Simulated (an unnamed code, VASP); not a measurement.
# TiTe2 in two plane-wave programs, part 2 of 3

One calculation is typed for both programs; each brings its own data sets. How far apart do they land? The cell is taken from a series of runs on this material, whose earlier steps may have relaxed, scaled, displaced or heated it; both programs get it as it stands.

VASP 6.6.1 and the unnamed code.

So far: The starting structure; the unnamed code: zone-centre phonons, PBE, pair 1.

## 3. VASP: zone-centre phonons, PBE, pair 1

Level of this step: PBE, no spin polarisation; plane waves and PAW (Ti_sv, Te) (VASP).

The same cell, functional, mesh and smearing now go to VASP, with its own data sets.

Lines of VASP's logs that name or quote its potential files are left out.

Contents of INCAR:

```
SYSTEM = TiTe2
PREC = Accurate
ENCUT = 500
EDIFF = 1E-08
NELM = 120
ISMEAR = 1
SIGMA = 0.2
LREAL = .FALSE.
ALGO = Normal
GGA = PE
NBANDS = 18
LASPH = .TRUE.
LORBIT = 11
LWAVE = .FALSE.
LCHARG = .FALSE.
ISIF = 2
LDIPOL = .TRUE.
IDIPOL = 3
DIPOL = 0.5 0.5 0.329
LVHAR = .TRUE.
IBRION = 8
GGA_COMPAT = .FALSE.
NELMDL = -8
KPAR = 2
```

Contents of POSCAR:

```
TiTe2
1.0
    3.8666075413      0.0000000000      0.0000000000
   -1.9333037706      3.2510488906      0.0000000000
    0.0000000000      0.0000000000     30.4240000000
Ti Te
1 2
Direct
    0.0000000000      0.0000000000      0.3286878780
    0.3357516009      0.6715032018      0.3851292806
    0.6642483991      0.3284967982      0.2722464754
```

Contents of KPOINTS:

```
Automatic mesh
0
Gamma
12 12 1
0 0 0
```

Potentials, in the order of the species: Ti_sv and Te (PBE family, release 64).

Command:

```console
$ mpirun -np 2 vasp_std
```

Numbers of over 12 decimals in the logs are rounded to 6 here.

Log:

```text
[banner, memory and clock lines left out]
running    2 mpi-ranks, on    1 nodes
 distrk:  each k-point on    1 cores,    2 groups
 distr:  one band on    1 cores,    1 groups

 POSCAR found type information on POSCAR TiTe
 POSCAR found :  2 types and       3 ions
 LDA part: xc-table for (Slater+PW92), standard interpolation
 POSCAR, INCAR and KPOINTS ok, starting setup
 FFT: planning ... GRIDC
 FFT: planning ... GRID_SOFT
 FFT: planning ... GRID
 WAVECAR not read
 entering main loop
       N       E                     dE             d eps       ncg     rms          rms(c)
DAV:   1     0.147109528205E+03    0.14711E+03   -0.98266E+03  1892   0.928E+02
DAV:   2     0.113499565898E+01   -0.14597E+03   -0.14310E+03  2044   0.220E+02
DAV:   3    -0.174893657652E+02   -0.18624E+02   -0.18522E+02  2856   0.709E+01
DAV:   4    -0.185715548144E+02   -0.10822E+01   -0.10778E+01  2096   0.168E+01
DAV:   5    -0.186797725938E+02   -0.10822E+00   -0.10815E+00  2454   0.417E+00
DAV:   6    -0.186807619857E+02   -0.98939E-03   -0.98927E-03  2192   0.516E-01
DAV:   7    -0.186807911087E+02   -0.29123E-04   -0.29122E-04  2386   0.802E-02
DAV:   8    -0.186807913592E+02   -0.25045E-06   -0.25041E-06  2214   0.817E-03    0.119E+01
DAV:   9    -0.188334182579E+02   -0.15263E+00   -0.42484E+01  1810   0.405E+01    0.171E+01
DAV:  10    -0.167120558461E+02    0.21214E+01   -0.49527E+01  1978   0.392E+01    0.663E+00
DAV:  11    -0.162894181004E+02    0.42264E+00   -0.14625E+00  1728   0.818E+00    0.297E+00
DAV:  12    -0.161958145385E+02    0.93604E-01   -0.13224E+00  2174   0.740E+00    0.178E+00
DAV:  13    -0.161874250414E+02    0.83895E-02   -0.47469E-01  1874   0.506E+00    0.110E+00
DAV:  14    -0.161722867439E+02    0.15138E-01   -0.12190E-01  1790   0.256E+00    0.318E-01
[...]
DAV:  26    -0.161717769045E+02   -0.17374E-05   -0.58753E-08  1718   0.119E-03    0.107E-03
DAV:  27    -0.161717785389E+02   -0.16344E-05   -0.13395E-08  1548   0.615E-04    0.396E-04
DAV:  28    -0.161717794885E+02   -0.94961E-06   -0.30216E-08  1432   0.108E-03    0.514E-04
DAV:  29    -0.161717800816E+02   -0.59310E-06   -0.60824E-09  1484   0.379E-04    0.192E-04
DAV:  30    -0.161717803778E+02   -0.29623E-06   -0.38657E-09  1362   0.233E-04    0.119E-04
DAV:  31    -0.161717804112E+02   -0.33374E-07    0.35498E-10  1280   0.122E-04    0.370E-05
DAV:  32    -0.161717804365E+02   -0.25257E-07    0.45704E-10  1186   0.816E-05    0.264E-05
DAV:  33    -0.161717804421E+02   -0.56466E-08    0.70605E-10  1002   0.343E-05
   1 F= -.16171780E+02 E0= -.16172977E+02  d E =0.358917E-02
 Linear response reoptimize wavefunctions to high precision
DAV:   1    -0.161717804450E+02   -0.28654E-08    0.71555E-10  1146   0.187E-05
DAV:   2    -0.161717804450E+02    0.54570E-11    0.73113E-10   988   0.899E-06
 Linear response DOF=           6
 Linear response progress:
  Degree of freedom:   1/  6
       N       E                     dE             d eps       ncg     rms          rms(c)
RMM:   1    -0.746054960128E+00   -0.74605E+00    0.11507E+01  1567   0.135E+02
RMM:   2    -0.702816352277E+00    0.43239E-01   -0.44713E-01  2674   0.511E+00    0.210E-01
RMM:   3    -0.699876451416E+00    0.29399E-02   -0.23587E-02  3029   0.110E+00    0.109E-01
RMM:   4    -0.700218543230E+00   -0.34209E-03   -0.15745E-02  3558   0.489E-01    0.390E-02
RMM:   5    -0.701504088868E+00   -0.12855E-02   -0.95843E-04  3688   0.162E-01    0.191E-02
RMM:   6    -0.702141706980E+00   -0.63762E-03   -0.27599E-04  3522   0.760E-02    0.153E-02
RMM:   7    -0.702189527896E+00   -0.47821E-04   -0.57813E-05  3519   0.387E-02    0.279E-03
RMM:   8    -0.702142426285E+00    0.47102E-04   -0.27119E-05  3938   0.187E-02    0.115E-03
RMM:   9    -0.702166964220E+00   -0.24538E-04   -0.96629E-06  3938   0.924E-03    0.382E-04
RMM:  10    -0.702166587051E+00    0.37717E-06   -0.87380E-06  4071   0.519E-03    0.249E-04
RMM:  11    -0.702176864373E+00   -0.10277E-04   -0.21857E-06  3890   0.334E-03    0.109E-04
[...]
RMM:  23    -0.698960179648E+00   -0.13252E-07   -0.18038E-06  3704   0.239E-04    0.171E-04
 first order change of Fermi-energy   0.85100E-02
 force on displaced ion       1 direction 2 :  -0.000  -2.939  -0.415
 Linear response progress:
  Degree of freedom:   3/  6
       N       E                     dE             d eps       ncg     rms          rms(c)
RMM:   1    -0.748209584205E+00   -0.74821E+00    0.22035E+01  1564   0.140E+02
RMM:   2    -0.745615902301E+00    0.25937E-02   -0.41997E-01  2781   0.436E+00    0.412E-01
RMM:   3    -0.719236907077E+00    0.26379E-01   -0.73835E-02  3050   0.132E+00    0.277E-01
RMM:   4    -0.714527290940E+00    0.47096E-02   -0.14669E-02  3085   0.533E-01    0.982E-02
RMM:   5    -0.714826577150E+00   -0.29929E-03   -0.18757E-03  3331   0.218E-01    0.490E-02
RMM:   6    -0.715053630484E+00   -0.22705E-03   -0.48479E-04  3677   0.100E-01    0.431E-02
RMM:   7    -0.715616275671E+00   -0.56265E-03   -0.18347E-04  3331   0.689E-02    0.246E-02
RMM:   8    -0.715701926081E+00   -0.85650E-04   -0.92557E-05  3313   0.490E-02    0.144E-02
RMM:   9    -0.715686408707E+00    0.15517E-04   -0.61625E-05  3571   0.281E-02    0.444E-03
RMM:  10    -0.715801371433E+00   -0.11496E-03   -0.38937E-05  3451   0.194E-02    0.258E-03
[...]
RMM:  27    -0.715900855406E+00   -0.80149E-07   -0.37612E-06  3939   0.172E-03    0.275E-04
RMM:  28    -0.715900948436E+00   -0.93030E-07   -0.32123E-06  3644   0.161E-03    0.300E-04
RMM:  29    -0.715901011346E+00   -0.62910E-07   -0.31798E-06  3520   0.151E-03    0.327E-04
RMM:  30    -0.715901077825E+00   -0.66479E-07   -0.25543E-06  3431   0.142E-03    0.351E-04
RMM:  31    -0.715901134067E+00   -0.56242E-07   -0.27935E-06  2917   0.134E-03    0.375E-04
RMM:  32    -0.715901185490E+00   -0.51423E-07   -0.22012E-06  2687   0.126E-03    0.399E-04
RMM:  33    -0.715901229248E+00   -0.43758E-07   -0.23948E-06  2692   0.119E-03    0.421E-04
 first order change of Fermi-energy   0.76191E-01
 force on displaced ion       1 direction 3 :  -0.000  -0.293 -25.126
 Linear response progress:
  Degree of freedom:   4/  6
       N       E                     dE             d eps       ncg     rms          rms(c)
RMM:   1    -0.432586606804E-01   -0.43259E-01    0.16980E-02  6407   0.107E+00
RMM:   2    -0.419641915801E-01    0.12945E-02   -0.41468E-03  5485   0.336E-01    0.713E-02
RMM:   3    -0.421546531083E-01   -0.19046E-03   -0.71144E-04  6100   0.124E-01    0.398E-02
[... 4 lines left out ...]
RMM:   8    -0.423664548526E-01    0.24347E-05   -0.31818E-07  6371   0.421E-03    0.511E-04
RMM:   9    -0.423671639293E-01   -0.70908E-06   -0.25400E-06  7042   0.201E-03    0.306E-04
RMM:  10    -0.423673566337E-01   -0.19270E-06    0.63882E-07  7150   0.930E-04    0.111E-04
RMM:  11    -0.423674090994E-01   -0.52466E-07   -0.61624E-07  7039   0.496E-04    0.455E-05
RMM:  12    -0.423673158827E-01    0.93217E-07    0.29754E-07  7159   0.275E-04    0.220E-05
RMM:  13    -0.423673345171E-01   -0.18634E-07   -0.28293E-07  7147   0.154E-04    0.203E-05
RMM:  14    -0.423673527427E-01   -0.18226E-07    0.12848E-07  6995   0.891E-05    0.333E-06
RMM:  15    -0.423673545075E-01   -0.17648E-08   -0.88424E-08  7218   0.534E-05    0.285E-06
 first order change of Fermi-energy  -0.77737E-03
 force on displaced ion       2 direction 1 :  -2.778  -0.001  -0.001
 Linear response progress:
  Degree of freedom:   5/  6
       N       E                     dE             d eps       ncg     rms          rms(c)
RMM:   1    -0.427743001437E-01   -0.42774E-01    0.13550E-02  3743   0.107E+00
RMM:   2    -0.413106279039E-01    0.14637E-02   -0.40450E-03  3255   0.334E-01    0.694E-02
RMM:   3    -0.414992688656E-01   -0.18864E-03   -0.70628E-04  3516   0.124E-01    0.384E-02
[... 10 lines left out ...]
RMM:  14    -0.417034115342E-01    0.21857E-08   -0.15888E-07  4241   0.991E-05    0.986E-06
RMM:  15    -0.417034310743E-01   -0.19540E-07    0.59922E-08  4038   0.613E-05    0.551E-06
RMM:  16    -0.417034269986E-01    0.40757E-08   -0.26193E-08  4176   0.388E-05    0.238E-06
 first order change of Fermi-energy   0.29147E-03
 force on displaced ion       2 direction 2 :  -0.000  -2.762  -0.195
 Linear response progress:
  Degree of freedom:   6/  6
       N       E                     dE             d eps       ncg     rms          rms(c)
RMM:   1    -0.104217224182E+00   -0.10422E+00   -0.67985E-02  3304   0.214E+00
RMM:   2    -0.783424281282E-01    0.25875E-01   -0.20722E-02  3237   0.553E-01    0.263E-01
RMM:   3    -0.741347466846E-01    0.42077E-02   -0.15097E-02  3164   0.451E-01    0.160E-01
RMM:   4    -0.729402833543E-01    0.11945E-02   -0.18667E-03  2954   0.282E-01    0.872E-02
RMM:   5    -0.728678664466E-01    0.72417E-04   -0.51098E-04  3073   0.157E-01    0.598E-02
RMM:   6    -0.729177880576E-01   -0.49922E-04   -0.17233E-04  3314   0.776E-02    0.387E-02
RMM:   7    -0.730387399800E-01   -0.12095E-03   -0.53337E-05  3724   0.389E-02    0.107E-02
RMM:   8    -0.731100822400E-01   -0.71342E-04   -0.20232E-05  3780   0.196E-02    0.315E-03
RMM:   9    -0.731722070796E-01   -0.62125E-04   -0.86317E-06  3654   0.102E-02    0.265E-03
RMM:  10    -0.731889338684E-01   -0.16727E-04   -0.40980E-06  3882   0.498E-03    0.186E-03
RMM:  11    -0.732008307808E-01   -0.11897E-04   -0.88865E-08  3843   0.267E-03    0.921E-04
RMM:  12    -0.732221823103E-01   -0.21352E-04   -0.24584E-06  3394   0.271E-03    0.853E-04
RMM:  13    -0.732245147946E-01   -0.23325E-05   -0.11555E-06  3709   0.111E-03    0.351E-04
RMM:  14    -0.732290819157E-01   -0.45671E-05   -0.13905E-06  3602   0.966E-04    0.125E-04
[...]
RMM:  22    -0.732270220283E-01    0.30720E-07   -0.14659E-07  3856   0.352E-05    0.886E-06
RMM:  23    -0.732270468786E-01   -0.24850E-07   -0.10066E-07  3860   0.265E-05    0.278E-06
RMM:  24    -0.732270738298E-01   -0.26951E-07   -0.10700E-07  3930   0.209E-05    0.872E-07
RMM:  25    -0.732271221168E-01   -0.48287E-07   -0.80736E-08  3749   0.183E-05    0.104E-06
RMM:  26    -0.732271472131E-01   -0.25096E-07   -0.10464E-07  3513   0.161E-05    0.771E-07
RMM:  27    -0.732271923220E-01   -0.45109E-07   -0.28049E-08  3360   0.159E-05    0.672E-07
RMM:  28    -0.732272015092E-01   -0.91872E-08   -0.12864E-07  2591   0.147E-05    0.251E-07
RMM:  29    -0.732272008680E-01    0.64122E-09   -0.25119E-08  2337   0.145E-05    0.162E-07
 first order change of Fermi-energy   0.21291E+00
 force on displaced ion       2 direction 3 :  -0.000  -0.216  -2.505
 Linear response finished
```

Parts of OUTCAR (step 3):

```text
ion  position               nearest neighbor table
   1  0.000  0.000  0.329-   3 2.78   2 2.78   3 2.80   2 2.80   3 2.80   2 2.80
   2  0.336  0.672  0.385-   1 2.78   1 2.80   1 2.80
   3  0.664  0.328  0.272-   1 2.78   1 2.80   1 2.80

  LATTYP: Found a base centered orthorhombic cell.
 ALAT       =     3.8666075413
 B/A-ratio  =     1.6816027258
 C/A-ratio  =     7.8683961781

 Subroutine GETGRP returns: Found  4 space group operations
 (whereof  2 operations were pure point group operations)

The static configuration has the point symmetry C_1h.
 The point group associated with its full space group is C_2h.

 Found     43 irreducible k-points:

   k-points           NKPTS =     43   k-points in BZ     NKDIM =     43   number of bands    NBANDS=     18

   dimension x,y,z NGX =    28 NGY =   28 NGZ =  224
   dimension x,y,z NGXF=    56 NGYF=   56 NGZF=  448

   ENCUT  =  500.0 eV  36.75 Ry    6.06 a.u.   7.05  6.90 55.47*2*pi/ulx,y,z

   NELECT =      24.0000    total number of electrons

 k-points in reciprocal lattice and weights: Automatic mesh
   0.00000000  0.00000000  0.00000000       0.007
   0.08333333 -0.00000000  0.00000000       0.028
   0.16666667 -0.00000000  0.00000000       0.028
   0.25000000  0.00000000  0.00000000       0.028
   0.33333333 -0.00000000  0.00000000       0.028
   0.41666667 -0.00000000  0.00000000       0.028
   0.50000000  0.00000000  0.00000000       0.014
   0.00000000  0.08333333  0.00000000       0.014
   0.08333333  0.08333333  0.00000000       0.028
[...]
0.16666667  0.41666667  0.00000000       0.014
   0.00000000  0.50000000  0.00000000       0.007

 dipolmoment           0.000000      0.000000     -0.000000 electrons x Angstroem

 average (electrostatic) potential at core
       1 -84.1416       2 -96.4583       3 -96.4583

  Total       -1.0042905     -0.2452929      0.0167426     -0.0000000      0.0004560      0.0000000
  in kB       -4.2072665     -1.0276039      0.0701397     -0.0000000      0.0019104      0.0000000
  external PRESSURE =      -1.7215769 kB  Pullay stress =       0.0000000 kB

  energy-cutoff  :      500.00
  volume of cell :      382.45
      direct lattice vectors                 reciprocal lattice vectors
     3.866607541  0.000000000  0.000000000     0.258624644  0.153796518  0.000000000
    -1.933303771  3.251048891  0.000000000     0.000000000  0.307593036  0.000000000
     0.000000000  0.000000000 30.424000000     0.000000000  0.000000000  0.032868788

 POSITION                                       TOTAL-FORCE (eV/Angst)
 -----------------------------------------------------------------------------------
      0.00000      0.00000     10.00000         0.000000      0.000000      0.000000
      0.00000      2.18309     11.71717         0.000000      0.000320      0.008509
      1.93330      1.06796      8.28283        -0.000000     -0.000320     -0.008509
 -----------------------------------------------------------------------------------
    total drift:                                0.000000     -0.000000     -0.000037

 Eigenvectors and eigenvalues of the dynamical matrix
 ----------------------------------------------------

   1 f  =   11.465386 THz    72.039145 2PiTHz  382.444114 cm-1    47.417006 meV
             X         Y         Z           dx          dy          dz
      0.000000  0.000000 10.000000     0.000000    0.017125    0.988500
      0.000000  2.183090 11.717173    -0.000000   -0.005329   -0.106110
      1.933304  1.067959  8.282827    -0.000000   -0.005329   -0.106110

   2 f  =    4.374042 THz    27.482919 2PiTHz  145.902349 cm-1    18.089578 meV
             X         Y         Z           dx          dy          dz
      0.000000  0.000000 10.000000     0.918591    0.000000   -0.000000
      0.000000  2.183090 11.717173    -0.279456   -0.000000   -0.000000
      1.933304  1.067959  8.282827    -0.279456   -0.000000   -0.000000

   3 f  =    4.224422 THz    26.542825 2PiTHz  140.911543 cm-1    17.470797 meV
             X         Y         Z           dx          dy          dz
      0.000000  0.000000 10.000000     0.000000   -0.915861    0.023141
      0.000000  2.183090 11.717173    -0.000000    0.282744    0.019687
      1.933304  1.067959  8.282827    -0.000000    0.282744    0.019687

   4 f  =    3.951473 THz    24.827840 2PiTHz  131.806968 cm-1    16.341974 meV
             X         Y         Z           dx          dy          dz
      0.000000  0.000000 10.000000     0.000000    0.000000    0.000000
      0.000000  2.183090 11.717173    -0.000000   -0.029291   -0.706500
      1.933304  1.067959  8.282827     0.000000    0.029291    0.706500

   5 f  =    2.776059 THz    17.442493 2PiTHz   92.599361 cm-1    11.480852 meV
             X         Y         Z           dx          dy          dz
      0.000000  0.000000 10.000000     0.000000   -0.000000   -0.000000
      0.000000  2.183090 11.717173     0.000000    0.706500   -0.029291
      1.933304  1.067959  8.282827    -0.000000   -0.706500    0.029291

   6 f  =    2.766796 THz    17.384295 2PiTHz   92.290396 cm-1    11.442546 meV
             X         Y         Z           dx          dy          dz
      0.000000  0.000000 10.000000     0.000000    0.000000    0.000000
      0.000000  2.183090 11.717173     0.707107   -0.000000    0.000000
      1.933304  1.067959  8.282827    -0.707107    0.000000   -0.000000

   7 f/i=    0.010738 THz     0.067471 2PiTHz    0.358194 cm-1     0.044410 meV
             X         Y         Z           dx          dy          dz
      0.000000  0.000000 10.000000     0.395211   -0.000000   -0.000000
      0.000000  2.183090 11.717173     0.649542   -0.000000   -0.000000
      1.933304  1.067959  8.282827     0.649542   -0.000000   -0.000000

   8 f/i=    0.012282 THz     0.077172 2PiTHz    0.409695 cm-1     0.050796 meV
             X         Y         Z           dx          dy          dz
      0.000000  0.000000 10.000000     0.000000    0.400127    0.000072
      0.000000  2.183090 11.717173     0.000000    0.648035    0.000077
      1.933304  1.067959  8.282827     0.000000    0.648035    0.000077

   9 f/i=    3.031855 THz    19.049708 2PiTHz  101.131803 cm-1    12.538740 meV
             X         Y         Z           dx          dy          dz
      0.000000  0.000000 10.000000    -0.000000   -0.028357   -0.149443
      0.000000  2.183090 11.717173     0.000000    0.008846   -0.698823
      1.933304  1.067959  8.282827     0.000000    0.008846   -0.698823

 ELASTIC MODULI CONTR FROM IONIC RELAXATION (kBar)
 Direction    XX          YY          ZZ          XY          YZ          ZX
 --------------------------------------------------------------------------------
 XX         -61.2390    -43.9953   -104.6357     -0.0000     28.9169      0.0000
 YY         -43.9953    -65.5436   -107.2735     -0.0000    -36.3515     -0.0000
 ZZ        -104.6357   -107.2735   -209.1502     -0.0000     -4.6277     -0.0000
 XY          -0.0000     -0.0000     -0.0000    -11.1429     -0.0000     30.8241
 YZ          28.9169    -36.3515     -4.6277     -0.0000   -109.8158     -0.0000
 ZX           0.0000     -0.0000     -0.0000     30.8241     -0.0000    -85.2677
 --------------------------------------------------------------------------------

 vacuum level on the upper side and lower side of the slab         2.447         2.447
```

This run has no spin polarisation, so a moment on Ti, if there is one, isn't seen. Energies printed during the response cycles are not total energies of the cell.

## 4. Side by side

Known differences besides the potentials themselves: the unnamed code cuts the interaction across the vacuum, VASP repeats the sheet with a dipole correction (LDIPOL); the data sets hold 44 valence electrons in the unnamed code (on its PAW soft_1 files) and 24 in VASP; the cutoff is 420 eV in the unnamed code and 500 eV in VASP. Total energies have different zeros and are not compared.

Compared:

| quantity | unnamed code | VASP | difference |
| --- | --- | --- | --- |
| frequency 9 of the sorted lists (cm⁻¹) | 252.3 | 382.4 | -130.2 |

That frequency is where the two lists differ most. Here are all the zone-centre modes by rising frequency (cm⁻¹; imaginary ones negative). Three are rigid translations and should lie at zero:

| program | modes |
| --- | --- |
| unnamed code | 0.0, 0.0, 0.0, 92.0, 92.6, 131.9, 139.9, 144.1, 252.3 |
| VASP | -101.1, -0.4, -0.4, 92.3, 92.6, 131.8, 140.9, 145.9, 382.4 |

Not compared: the zone-centre modes one by one (VASP has an acoustic mode far from zero). Where the cell holds vacuum, a pressure given here is an average over it and none of the material.

## A fault in the set-up: the dipole correction in a response run

The input of VASP's phonon run in step 3 combines linear response (IBRION = 8) with the dipole correction (LDIPOL). VASP doesn't warn of that, but in this version the combination can spoil the modes that move atoms along the normal. The modes show it: a free slab can be moved in any direction at no cost, so three of them must be zero, yet only two lie within 10 cm⁻¹ of zero.

The rerun leaves the dipole correction out. Changes to INCAR:

```diff
-LDIPOL = .TRUE.
-IDIPOL = 3
-DIPOL = 0.5 0.5 0.329
-LVHAR = .TRUE.
-KPAR = 2
+KPAR = 8
```

KPAR shares the k points among the ranks. Before and after:

| run | LDIPOL |
| --- | --- |
| first run | on |
| rerun | off |
| finite displacements | on |

The modes in cm⁻¹, with imaginary ones negative and each column sorted, so that a row need not be the same vibration throughout:

| no. | first run | rerun | finite displacements | unnamed code, unchanged |
| --- | --- | --- | --- | --- |
| 1 | -101.1 | -0.5 | -0.1 | 0.0 |
| 2 | -0.4 | -0.3 | 0.0 | 0.0 |
| 3 | -0.4 | 0.0 | 0.0 | 0.0 |
| 4 | 92.3 | 92.3 | 92.1 | 92.0 |
| 5 | 92.6 | 92.6 | 92.7 | 92.6 |
| 6 | 131.8 | 131.8 | 131.8 | 131.9 |
| 7 | 140.9 | 140.2 | 140.2 | 139.9 |
| 8 | 145.9 | 145.6 | 144.7 | 144.1 |
| 9 | 382.4 | 252.2 | 252.2 | 252.3 |

Finite displacements (IBRION = 6) are an independent check, and do work with the dipole correction. Row by row, the rerun and that check differ by at most 1.0 cm⁻¹. The first run was on 2 MPI ranks of Intel Xeon 6975P-C (Granite Rapids), shared host. The new runs used another build of VASP 6.6.1, on 8 MPI ranks of AMD EPYC (Zen 3) in a virtual machine, shared host.

Other runs of this study shared this setting, and were rerun too (modes are numbered from the lowest):

| run | quantity | first | rerun |
| --- | --- | --- | --- |
| PBE phonon run, first cell vector 3.754 Å | mode 1 (cm⁻¹) | -101.1 | -0.3 |
|  | mode 9 (cm⁻¹) | 382.4 | 252.1 |

Row by row, the first run and the rerun differ most at no. 1 (-101.1 against -0.5 cm⁻¹) and no. 9 (382.4 against 252.2 cm⁻¹). Row by row, the rerun and the unnamed code differ by at most 1.6 cm⁻¹. These values supersede the first ones. Other numbers and conclusions above still rest on the first settings, and may be off too.

(Part 2 of 3 ends here.)

[Lines on the potential files, build, host, timing and source positions are cut from VASP's logs without a mark.]

[Logs are printed without paths, hosts, clocks, repeated set-up lines and the standing remarks that a program may print on its own settings, such as how far it seeks lower states.]

[Hosts, paths, dates, database ids (printed as entryN), source tags and the programs' standing remarks are cut or masked in the printed files.]

[VASP runs that did not converge can be left out without a line of their own.]
